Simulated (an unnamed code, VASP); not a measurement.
# Cross-check of WO2 between VASP and the unnamed code, part 2 of 3

Aim: how closely do two programs agree when they are given the same cell, functional and k mesh? The cell is taken from a series of runs on this material, whose earlier steps may have relaxed, scaled, displaced or heated it; both programs get it as it stands.

VASP 6.6.1 and the unnamed code.

So far: The starting structure; the unnamed code: zone-centre phonons, LDA, pair 1.

## Step 3: VASP: zone-centre phonons, LDA, pair 1

Level of this step: LDA, no spin polarisation; plane waves and PAW (W, O) (VASP).

The same cell, functional (in two slightly different forms) and mesh now go to VASP, with its own data sets.

Lines of VASP's logs that name or quote its potential files are left out.

Contents of INCAR:

```
SYSTEM = WO2
PREC = Accurate
ENCUT = 600
EDIFF = 1E-08
NELM = 120
ISMEAR = 0
SIGMA = 0.01
LREAL = .FALSE.
ALGO = Normal
GGA = PW92
NBANDS = 15
LASPH = .TRUE.
LORBIT = 11
LWAVE = .FALSE.
LCHARG = .FALSE.
ISIF = 2
LDIPOL = .TRUE.
IDIPOL = 3
DIPOL = 0.5 0.5 0.348
LVHAR = .TRUE.
IBRION = 8
GGA_COMPAT = .FALSE.
EFERMI = MIDGAP
NELMDL = -8
KPAR = 2
```

Contents of POSCAR:

```
WO2
1.0
    2.7927259918      0.0000000000      0.0000000000
   -1.3963629959      2.4185716547      0.0000000000
    0.0000000000      0.0000000000     28.7000000000
W O
1 2
Direct
    0.3333333333      0.6666666667      0.3484320557
    0.6666666666      0.3333333334      0.3908042387
    0.6666666666      0.3333333334      0.3060598726
```

Contents of KPOINTS:

```
Automatic mesh
0
Gamma
12 12 1
0 0 0
```

PAW data sets: W and O (LDA family, release 64).

The run is started by

```console
> mpirun -np 2 vasp_std
```

Numbers of over 12 decimals in the logs are rounded to 6 here.

Output:

```text
[banner, memory and clock lines left out]
running    2 mpi-ranks, on    1 nodes
 distrk:  each k-point on    1 cores,    2 groups
 distr:  one band on    1 cores,    1 groups

 POSCAR found type information on POSCAR W O
 POSCAR found :  2 types and       3 ions
|                                                                             |
|               ----> ADVICE to this user running VASP <----                  |
|                                                                             |
|     You enforced a specific xc type in the INCAR file but a different       |
|     [... a line on the potential file left out ...]
|     I HOPE YOU KNOW WHAT YOU ARE DOING!                                     |
|                                                                             |

 LDA part: xc-table for (Slater(with rela. corr.)+PW92), standard interpolation
 POSCAR, INCAR and KPOINTS ok, starting setup
 FFT: planning ... GRIDC
 FFT: planning ... GRID_SOFT
 FFT: planning ... GRID
 WAVECAR not read
 entering main loop
       N       E                     dE             d eps       ncg     rms          rms(c)
DAV:   1     0.181233784487E+03    0.18123E+03   -0.72340E+03   570   0.999E+02
DAV:   2    -0.133436404079E+02   -0.19458E+03   -0.17631E+03   983   0.218E+02
DAV:   3    -0.356540860351E+02   -0.22310E+02   -0.22108E+02   822   0.973E+01
DAV:   4    -0.360118464908E+02   -0.35776E+00   -0.35669E+00   719   0.145E+01
DAV:   5    -0.360156376309E+02   -0.37911E-02   -0.37880E-02   738   0.135E+00
DAV:   6    -0.360157124858E+02   -0.74855E-04   -0.74853E-04   731   0.187E-01
DAV:   7    -0.360157145835E+02   -0.20977E-05   -0.20976E-05   787   0.259E-02
DAV:   8    -0.360157146560E+02   -0.72476E-07   -0.72430E-07   696   0.454E-03    0.422E+01
DAV:   9    -0.320698358688E+02    0.39459E+01   -0.15614E+01   766   0.358E+01    0.140E+01
DAV:  10    -0.318249521791E+02    0.24488E+00   -0.30789E+00   745   0.182E+01    0.132E+01
DAV:  11    -0.316072105996E+02    0.21774E+00   -0.45620E-01   810   0.737E+00    0.331E+00
DAV:  12    -0.316006783457E+02    0.65323E-02   -0.47115E-02   731   0.210E+00    0.980E-01
DAV:  13    -0.316006027819E+02    0.75564E-04   -0.88308E-04   795   0.246E-01    0.531E-01
DAV:  14    -0.316005177086E+02    0.85073E-04   -0.40479E-04   717   0.159E-01    0.221E-01
[...]
DAV:  20    -0.316005924148E+02   -0.56016E-05   -0.90119E-08   794   0.135E-03    0.183E-03
DAV:  21    -0.316005935086E+02   -0.10939E-05   -0.15054E-08   683   0.542E-04    0.193E-04
DAV:  22    -0.316005938115E+02   -0.30282E-06   -0.43898E-09   602   0.301E-04    0.261E-04
DAV:  23    -0.316005939180E+02   -0.10650E-06   -0.20599E-09   538   0.170E-04    0.332E-05
DAV:  24    -0.316005939848E+02   -0.66858E-07   -0.14684E-09   566   0.120E-04    0.247E-05
DAV:  25    -0.316005940106E+02   -0.25735E-07   -0.38210E-10   537   0.740E-05    0.450E-05
DAV:  26    -0.316005940302E+02   -0.19668E-07   -0.36740E-10   544   0.704E-05    0.253E-05
DAV:  27    -0.316005940397E+02   -0.95135E-08   -0.20858E-11   558   0.454E-05
   1 F= -.31600594E+02 E0= -.31600594E+02  d E =0.000000E+00
 Linear response reoptimize wavefunctions to high precision
DAV:   1    -0.316005940437E+02   -0.39986E-08    0.37181E-11   579   0.320E-05
DAV:   2    -0.316005940437E+02   -0.18190E-11    0.72178E-11   600   0.770E-06
 Linear response DOF=           4
 Linear response progress:
  Degree of freedom:   1/  4
       N       E                     dE             d eps       ncg     rms          rms(c)
RMM:   1    -0.108155153053E+00   -0.10816E+00   -0.87070E-02  4852   0.204E+00
RMM:   2    -0.102476481424E+00    0.56787E-02   -0.33778E-03  3457   0.432E-01    0.352E-01
RMM:   3    -0.101555983525E+00    0.92050E-03   -0.32928E-04  3419   0.115E-01    0.212E-01
RMM:   4    -0.101197251900E+00    0.35873E-03   -0.64850E-04  3468   0.157E-01    0.197E-02
RMM:   5    -0.101242087559E+00   -0.44836E-04   -0.10856E-05  3580   0.222E-02    0.315E-03
RMM:   6    -0.101244353536E+00   -0.22660E-05    0.47920E-08  3660   0.275E-03    0.424E-04
RMM:   7    -0.101242983755E+00    0.13698E-05    0.30877E-08  3904   0.828E-04    0.242E-04
RMM:   8    -0.101243201392E+00   -0.21764E-06   -0.62290E-08  3769   0.191E-04    0.489E-05
RMM:   9    -0.101243234361E+00   -0.32969E-07   -0.79812E-08  3967   0.529E-05    0.201E-05
RMM:  10    -0.101243162239E+00    0.72121E-07   -0.15625E-08  3856   0.282E-05    0.550E-06
RMM:  11    -0.101243168373E+00   -0.61338E-08    0.88788E-09  3903   0.837E-06    0.996E-07
 first order change of Fermi-energy  -0.30834E-03
 force on displaced ion       1 direction 1 : -27.812   0.001   0.000
 Linear response progress:
  Degree of freedom:   2/  4
       N       E                     dE             d eps       ncg     rms          rms(c)
RMM:   1    -0.166606540639E+00   -0.16661E+00   -0.11953E-01  1387   0.217E+00
RMM:   2    -0.152306719925E+00    0.14300E-01   -0.53310E-03   950   0.527E-01    0.226E-01
RMM:   3    -0.147090927936E+00    0.52158E-02   -0.83790E-03   950   0.428E-01    0.261E-01
RMM:   4    -0.145888173366E+00    0.12028E-02   -0.15566E-03   938   0.264E-01    0.116E-01
RMM:   5    -0.145447597621E+00    0.44058E-03   -0.27908E-03   972   0.322E-01    0.349E-02
RMM:   6    -0.145766413378E+00   -0.31882E-03   -0.59825E-05   920   0.478E-02    0.772E-03
RMM:   7    -0.145828236982E+00   -0.61824E-04   -0.10179E-05   957   0.184E-02    0.432E-03
RMM:   8    -0.145993903769E+00   -0.16567E-03   -0.26879E-05   971   0.227E-02    0.144E-03
RMM:   9    -0.146018798626E+00   -0.24895E-04   -0.24019E-06   991   0.580E-03    0.101E-03
RMM:  10    -0.146047965078E+00   -0.29166E-04   -0.36964E-06  1017   0.579E-03    0.465E-04
RMM:  11    -0.146047454944E+00    0.51013E-06    0.10046E-07   997   0.146E-03    0.242E-04
RMM:  12    -0.146047378785E+00    0.76159E-07   -0.12228E-07  1054   0.129E-03    0.158E-04
RMM:  13    -0.146041496362E+00    0.58824E-05   -0.46664E-07  1044   0.760E-04    0.635E-05
RMM:  14    -0.146038257902E+00    0.32385E-05   -0.26313E-08  1022   0.310E-04    0.503E-05
RMM:  15    -0.146035744467E+00    0.25134E-05    0.18323E-07  1027   0.180E-04    0.332E-05
RMM:  16    -0.146034418365E+00    0.13261E-05    0.63627E-08   988   0.102E-04    0.129E-05
RMM:  17    -0.146033313618E+00    0.11047E-05    0.98535E-08  1042   0.151E-04    0.935E-06
RMM:  18    -0.146033210040E+00    0.10358E-06    0.71199E-08  1001   0.367E-05    0.257E-06
RMM:  19    -0.146033099328E+00    0.11071E-06    0.75969E-08  1016   0.359E-05    0.247E-06
RMM:  20    -0.146033093810E+00    0.55181E-08    0.33741E-08  1025   0.969E-06    0.488E-07
 first order change of Fermi-energy   0.67495E-01
 force on displaced ion       1 direction 3 :  -0.000  -0.000 -49.908
 Linear response progress:
  Degree of freedom:   3/  4
       N       E                     dE             d eps       ncg     rms          rms(c)
RMM:   1    -0.349160789101E+00   -0.34916E+00    0.27365E-01  4660   0.432E+00
RMM:   2    -0.341833306823E+00    0.73275E-02   -0.67798E-03  3334   0.670E-01    0.275E-01
RMM:   3    -0.342911943573E+00   -0.10786E-02   -0.45484E-04  3164   0.149E-01    0.159E-01
RMM:   4    -0.344513840890E+00   -0.16019E-02   -0.34911E-04  3007   0.133E-01    0.201E-02
RMM:   5    -0.344326100475E+00    0.18774E-03   -0.16486E-05  3507   0.285E-02    0.334E-03
RMM:   6    -0.344261293614E+00    0.64807E-04   -0.69398E-07  3410   0.645E-03    0.762E-04
RMM:   7    -0.344263720447E+00   -0.24268E-05   -0.28607E-08  3807   0.163E-03    0.241E-04
RMM:   8    -0.344264543187E+00   -0.82274E-06    0.66305E-08  4006   0.305E-04    0.854E-05
RMM:   9    -0.344264989962E+00   -0.44678E-06    0.67914E-08  3975   0.754E-05    0.424E-05
RMM:  10    -0.344265123808E+00   -0.13385E-06    0.63968E-08  3890   0.314E-05    0.688E-06
RMM:  11    -0.344265125338E+00   -0.15298E-08    0.30830E-08  4045   0.989E-06    0.221E-06
 first order change of Fermi-energy   0.14024E-03
 force on displaced ion       2 direction 1 : -14.844  -0.000   0.001
 Linear response progress:
  Degree of freedom:   4/  4
       N       E                     dE             d eps       ncg     rms          rms(c)
RMM:   1    -0.442254949743E+00   -0.44225E+00    0.17462E-01  1396   0.478E+00
RMM:   2    -0.393466313390E+00    0.48789E-01   -0.17278E-02   943   0.113E+00    0.729E-01
RMM:   3    -0.392451262560E+00    0.10151E-02   -0.15491E-02   954   0.765E-01    0.432E-01
RMM:   4    -0.391315322898E+00    0.11359E-02   -0.40912E-03   952   0.426E-01    0.275E-01
RMM:   5    -0.392058781577E+00   -0.74346E-03   -0.42929E-04   957   0.122E-01    0.243E-02
RMM:   6    -0.391995141285E+00    0.63640E-04   -0.30064E-05   959   0.306E-02    0.169E-02
RMM:   7    -0.391952398308E+00    0.42743E-04   -0.11352E-05   959   0.225E-02    0.288E-03
RMM:   8    -0.391987130297E+00   -0.34732E-04   -0.67261E-07   931   0.477E-03    0.178E-03
RMM:   9    -0.392075297635E+00   -0.88167E-04   -0.44585E-06   991   0.899E-03    0.765E-04
RMM:  10    -0.392092522125E+00   -0.17224E-04   -0.45613E-07  1015   0.278E-03    0.535E-04
RMM:  11    -0.392099384760E+00   -0.68626E-05   -0.58724E-07  1022   0.207E-03    0.262E-04
RMM:  12    -0.392097769238E+00    0.16155E-05   -0.14588E-07  1060   0.105E-03    0.127E-04
RMM:  13    -0.392094890651E+00    0.28786E-05    0.43409E-08  1063   0.595E-04    0.770E-05
RMM:  14    -0.392090960878E+00    0.39298E-05    0.26144E-07  1056   0.382E-04    0.345E-05
RMM:  15    -0.392088166633E+00    0.27942E-05    0.24904E-07  1045   0.209E-04    0.211E-05
RMM:  16    -0.392086531933E+00    0.16347E-05    0.99974E-08  1016   0.124E-04    0.113E-05
RMM:  17    -0.392085614918E+00    0.91701E-06    0.10796E-07  1016   0.110E-04    0.311E-06
RMM:  18    -0.392085467823E+00    0.14710E-06    0.63064E-08  1015   0.331E-05    0.233E-06
RMM:  19    -0.392085421610E+00    0.46213E-07    0.40854E-08   993   0.221E-05    0.126E-06
RMM:  20    -0.392085439626E+00   -0.18016E-07    0.43000E-08   950   0.143E-05    0.482E-07
RMM:  21    -0.392085471900E+00   -0.32274E-07    0.34124E-08   962   0.103E-05    0.365E-07
RMM:  22    -0.392085518370E+00   -0.46470E-07    0.30645E-08   973   0.856E-06    0.231E-07
RMM:  23    -0.392085528938E+00   -0.10568E-07    0.29723E-08   975   0.674E-06    0.176E-07
RMM:  24    -0.392085528967E+00   -0.28793E-10    0.23919E-08   956   0.650E-06    0.602E-08
 first order change of Fermi-energy  -0.18107E+01
 force on displaced ion       2 direction 3 :  -0.000  -0.000 -31.515
 Linear response finished
```

From OUTCAR (step 3):

```text
ion  position               nearest neighbor table
   1  0.333  0.667  0.348-   2 2.02   2 2.02   2 2.02   3 2.02   3 2.02   3 2.02
   2  0.667  0.333  0.391-   1 2.02   1 2.02   1 2.02
   3  0.667  0.333  0.306-   1 2.02   1 2.02   1 2.02

  LATTYP: Found a hexagonal cell.
 ALAT       =     2.7927259918
 C/A-ratio  =    10.2766974219

 Subroutine GETGRP returns: Found 12 space group operations
 (whereof  6 operations were pure point group operations)

The static configuration has the point symmetry C_3v.
 The point group associated with its full space group is D_3h.

 Found     19 irreducible k-points:

   k-points           NKPTS =     19   k-points in BZ     NKDIM =     19   number of bands    NBANDS=     15

   dimension x,y,z NGX =    24 NGY =   24 NGZ =  240
   dimension x,y,z NGXF=    48 NGYF=   48 NGZF=  480

   ENCUT  =  600.0 eV  44.10 Ry    6.64 a.u.   5.58  5.58 57.32*2*pi/ulx,y,z

   NELECT =      18.0000    total number of electrons

 k-points in reciprocal lattice and weights: Automatic mesh
   0.00000000  0.00000000  0.00000000       0.007
   0.08333333  0.00000000  0.00000000       0.042
   0.16666667 -0.00000000  0.00000000       0.042
   0.25000000 -0.00000000  0.00000000       0.042
   0.33333333  0.00000000  0.00000000       0.042
   0.41666667  0.00000000  0.00000000       0.042
   0.50000000 -0.00000000  0.00000000       0.021
   0.08333333  0.08333333  0.00000000       0.042
   0.16666667  0.08333333  0.00000000       0.083
[...]
0.33333333  0.25000000  0.00000000       0.083
   0.33333333  0.33333333  0.00000000       0.014

 dipolmoment           0.000000      0.000000     -0.000000 electrons x Angstroem

 average (electrostatic) potential at core
       1 -52.0900       2 -82.2451       3 -82.2450

  Total        0.2287923      0.2287923      0.3696622      0.0000000      0.0000000      0.0000000
  in kB        1.8909619      1.8909619      3.0552480      0.0000000      0.0000000      0.0000000
  external PRESSURE =       2.2790573 kB  Pullay stress =       0.0000000 kB

  energy-cutoff  :      600.00
  volume of cell :      193.85
      direct lattice vectors                 reciprocal lattice vectors
     2.792725992  0.000000000  0.000000000     0.358073081  0.206733590  0.000000000
    -1.396362996  2.418571655  0.000000000     0.000000000  0.413467179  0.000000000
     0.000000000  0.000000000 28.700000000     0.000000000  0.000000000  0.034843206

 POSITION                                       TOTAL-FORCE (eV/Angst)
 -----------------------------------------------------------------------------------
     -0.00000      1.61238     10.00000        -0.000000     -0.000000     -0.000000
      1.39636      0.80619     11.21608         0.000000      0.000000      0.188057
      1.39636      0.80619      8.78392         0.000000      0.000000     -0.188057
 -----------------------------------------------------------------------------------
    total drift:                                0.000001     -0.000000     -0.000040

 Eigenvectors and eigenvalues of the dynamical matrix
 ----------------------------------------------------

   1 f  =   23.091250 THz   145.086601 2PiTHz  770.241183 cm-1    95.497693 meV
             X         Y         Z           dx          dy          dz
     -0.000000  1.612381 10.000000     0.000000    0.000000   -0.354112
      1.396363  0.806191 11.216082     0.000000    0.000000    0.661289
      1.396363  0.806191  8.783918    -0.000000   -0.000000    0.661289

   2 f  =   22.282473 THz   140.004910 2PiTHz  743.263308 cm-1    92.152864 meV
             X         Y         Z           dx          dy          dz
     -0.000000  1.612381 10.000000     0.000000   -0.000000   -0.000000
      1.396363  0.806191 11.216082     0.000000    0.000000    0.707107
      1.396363  0.806191  8.783918    -0.000000   -0.000000   -0.707107

   3 f  =   15.802470 THz    99.289844 2PiTHz  527.113645 cm-1    65.353733 meV
             X         Y         Z           dx          dy          dz
     -0.000000  1.612381 10.000000    -0.384776   -0.000002   -0.000000
      1.396363  0.806191 11.216082     0.652667    0.000004    0.000000
      1.396363  0.806191  8.783918     0.652667    0.000004   -0.000000

   4 f  =   15.802470 THz    99.289844 2PiTHz  527.113645 cm-1    65.353733 meV
             X         Y         Z           dx          dy          dz
     -0.000000  1.612381 10.000000     0.000002   -0.384776    0.000000
      1.396363  0.806191 11.216082    -0.000004    0.652667    0.000000
      1.396363  0.806191  8.783918    -0.000004    0.652667    0.000000

   5 f  =   15.515732 THz    97.488219 2PiTHz  517.549109 cm-1    64.167883 meV
             X         Y         Z           dx          dy          dz
     -0.000000  1.612381 10.000000    -0.000000    0.000000   -0.000000
      1.396363  0.806191 11.216082    -0.707107    0.000007    0.000000
      1.396363  0.806191  8.783918     0.707107   -0.000007   -0.000000

   6 f  =   15.515732 THz    97.488219 2PiTHz  517.549109 cm-1    64.167883 meV
             X         Y         Z           dx          dy          dz
     -0.000000  1.612381 10.000000    -0.000000   -0.000000   -0.000000
      1.396363  0.806191 11.216082     0.000007    0.707107   -0.000000
      1.396363  0.806191  8.783918    -0.000007   -0.707107   -0.000000

   7 f/i=    0.004412 THz     0.027721 2PiTHz    0.147165 cm-1     0.018246 meV
             X         Y         Z           dx          dy          dz
     -0.000000  1.612381 10.000000    -0.655515   -0.649805   -0.000000
      1.396363  0.806191 11.216082    -0.193228   -0.191545   -0.000000
      1.396363  0.806191  8.783918    -0.193228   -0.191545   -0.000000

   8 f/i=    0.004412 THz     0.027721 2PiTHz    0.147165 cm-1     0.018246 meV
             X         Y         Z           dx          dy          dz
     -0.000000  1.612381 10.000000     0.649805   -0.655515   -0.000000
      1.396363  0.806191 11.216082     0.191545   -0.193228   -0.000000
      1.396363  0.806191  8.783918     0.191545   -0.193228   -0.000000

   9 f/i=    0.768777 THz     4.830366 2PiTHz   25.643630 cm-1     3.179404 meV
             X         Y         Z           dx          dy          dz
     -0.000000  1.612381 10.000000    -0.000000    0.000000   -0.935203
      1.396363  0.806191 11.216082    -0.000000    0.000000   -0.250395
      1.396363  0.806191  8.783918    -0.000000    0.000000   -0.250395

 ELASTIC MODULI CONTR FROM IONIC RELAXATION (kBar)
 Direction    XX          YY          ZZ          XY          YZ          ZX
 --------------------------------------------------------------------------------
 XX        -115.3738    -95.2413   -287.9758     -0.0000      0.0000     -0.0000
 YY         -95.2413   -115.3738   -287.9758      0.0000      0.0000     -0.0000
 ZZ        -287.9758   -287.9758   -787.5033     -0.0000      0.0000     -0.0000
 XY          -0.0000      0.0000     -0.0000    -10.0662     -0.0000      0.0000
 YZ           0.0000      0.0000      0.0000     -0.0000   -340.9464     -0.0000
 ZX          -0.0000     -0.0000     -0.0000      0.0000     -0.0000   -421.8600
 --------------------------------------------------------------------------------

 vacuum level on the upper side and lower side of the slab         2.016         2.016
```

This run has no spin polarisation, so a moment on W, if there is one, isn't seen. The gap is read on the k-mesh alone, so it is an upper bound where the band edges lie off the mesh. Energies printed during the response cycles are not total energies of the cell. The data set W keeps the semicore shell frozen, which is cheaper and a little less accurate.

## Step 4: Differences

Known differences besides the potentials themselves: fixed occupations in the unnamed code, narrow Gaussian smearing in VASP; the unnamed code cuts the interaction across the vacuum, VASP repeats the sheet with a dipole correction (LDIPOL); the data sets hold 26 valence electrons in the unnamed code (on its PAW soft_1 files) and 18 in VASP; the cutoff is 420 eV in the unnamed code and 600 eV in VASP; VASP's log shows a relativistic correction to its local exchange, the unnamed code's none. Total energies have different zeros and are not compared.

Both answers:

| quantity | unnamed code | VASP | difference |
| --- | --- | --- | --- |
| frequency 9 of the sorted lists (cm⁻¹) | 729.4 | 770.2 | -40.8 |

That frequency is where the two lists differ most. Here are all the zone-centre modes by rising frequency (cm⁻¹; imaginary ones negative). Three are rigid translations and should lie at zero:

| program | modes |
| --- | --- |
| unnamed code | 0.0, 0.0, 0.0, 502.0, 502.0, 510.5, 510.5, 721.2, 729.4 |
| VASP | -25.6, -0.1, -0.1, 517.5, 517.5, 527.1, 527.1, 743.3, 770.2 |

Not compared: the zone-centre modes one by one (VASP has an acoustic mode far from zero). Where the cell holds vacuum, a pressure given here is an average over it and none of the material.

## Going back: the dipole correction in a response run

The input of VASP's phonon run in step 3 combines linear response (IBRION = 8) with the dipole correction (LDIPOL). VASP doesn't warn of that, but in this version the combination can spoil the modes that move atoms along the normal. The modes show it: a free slab can be moved in any direction at no cost, so three of them must be zero, yet only two lie within 10 cm⁻¹ of zero.

The rerun leaves the dipole correction out. Changes to INCAR:

```diff
-LDIPOL = .TRUE.
-IDIPOL = 3
-DIPOL = 0.5 0.5 0.348
-LVHAR = .TRUE.
```

Before and after:

| run | LDIPOL |
| --- | --- |
| first run | on |
| rerun | off |
| finite displacements | on |

The modes in cm⁻¹, with imaginary ones negative and each column sorted, so that a row need not be the same vibration throughout:

| no. | first run | rerun | finite displacements | unnamed code, unchanged |
| --- | --- | --- | --- | --- |
| 1 | -25.6 | -0.1 | -0.1 | 0.0 |
| 2 | -0.1 | -0.1 | -0.1 | 0.0 |
| 3 | -0.1 | -0.1 | 0.0 | 0.0 |
| 4 | 517.5 | 517.5 | 516.6 | 502.0 |
| 5 | 517.5 | 517.5 | 516.6 | 502.0 |
| 6 | 527.1 | 527.1 | 526.9 | 510.5 |
| 7 | 527.1 | 527.1 | 526.9 | 510.5 |
| 8 | 743.3 | 730.3 | 730.7 | 721.2 |
| 9 | 770.2 | 742.2 | 741.9 | 729.4 |

Finite displacements (IBRION = 6) are an independent check, and do work with the dipole correction. Row by row, the rerun and that check differ by at most 1.0 cm⁻¹. Differences are taken before rounding. The first run was on 2 MPI ranks of AMD EPYC 9R45 (Zen 5), shared host. The new runs used another build of VASP 6.6.1, on 2 MPI ranks of AMD EPYC (Zen 3) in a virtual machine, shared host.

Row by row, the first run and the rerun differ most at no. 1 (-25.6 against -0.1 cm⁻¹) and no. 9 (770.2 against 742.2 cm⁻¹). Row by row, the rerun and the unnamed code differ most at no. 4 (517.5 against 502.0 cm⁻¹), no. 6 (527.1 against 510.5 cm⁻¹) and no. 7 (527.1 against 510.5 cm⁻¹). These values supersede the first ones. Other numbers and conclusions above still rest on the first settings, and may be off too.

[end of part 2 of 3]

[Lines on the potential files, build, host, timing and source positions are cut from VASP's logs without a mark.]

[Logs are printed without paths, hosts, clocks, repeated set-up lines and the standing remarks that a program may print on its own settings, such as how far it seeks lower states.]

[Hosts, paths, dates, database ids (printed as entryN), source tags and the programs' standing remarks are cut or masked in the printed files.]

[VASP runs that did not converge can be left out without a line of their own.]
